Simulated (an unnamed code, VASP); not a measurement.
MgSi2N2 in VASP and in the unnamed code

```
Mg Si N
1.0
     3.03745    1.75367    3.47701
    -3.03745    1.75367    3.47701
     0.00000   -3.50734    3.47701
Mg Si N
1 2 2
Direct
  0.00000 0.00000 0.00000
  0.66060 0.66060 0.66060
  0.33940 0.33940 0.33940
  0.18687 0.18687 0.18687
  0.81313 0.81313 0.81313
```

Alike in both runs: functional PBE; k mesh 6 × 6 × 6; occupations gaussian, width 0.02 eV; no spin polarisation.

The unnamed code relaxed the structure, and its values are those at the end. VASP's run is a single point on that final structure, the one shown.

|  | VASP | unnamed code |
| --- | --- | --- |
| version | VASP 6.6.1 | unnamed code |
| potentials or method | VASP PAW PBE potentials, release 64 (Mg_sv, Si, N), cutoff 600 eV | scalar-relativistic, plane waves, PAW |
| valence electrons in the cell | 28 | 28 |

|  | VASP | unnamed code | unnamed code less VASP |
| --- | --- | --- | --- |
| gap on the k mesh at the Fermi level (eV) | 1.84 | 1.82 | -0.017 |
| least direct gap on the mesh (eV) | 1.89 | 1.88 | -0.009 |
| rms of the force components (eV/Å) | 0.030 | 0.000 | -0.0295 |

Noted on VASP's run: the cutoff is short for stress, so the pressure is rough.

A second look at the settings:

There is a fault in the input of the VASP run above. ENCUT = 600 eV leaves little margin over the default cutoff (ENMAX) of the Mg_sv potential. An incomplete basis shows most in the stress, where it acts as a false pressure (Pulay stress), and so also in a relaxed cell. The usual choice for stresses is about 1.3 times the largest ENMAX.

The run was repeated with this line in the INCAR, and nothing else changed:

```
ENCUT = 650
```

|  | first run | second run |
| --- | --- | --- |
| pressure (GPa) | 0.05 | -0.03 |
| gap on the k mesh (eV) | 1.84 | 1.84 |
| largest force on an atom (eV/Å) | 0.071 | 0.072 |

Here the changes are small in absolute terms, which could only be known by checking.

Both runs used VASP 6.6.1, the later one in a build with local bug fixes that don't change this comparison.

Launch commands:

- VASP: `mpirun -np 1 vasp_std > vasp.out`
- unnamed code: `dft run input.yaml --threads 1 --pin off --max-ram 2560MiB --backend cpu --events-out ev --progress --plain --runs-dir out`
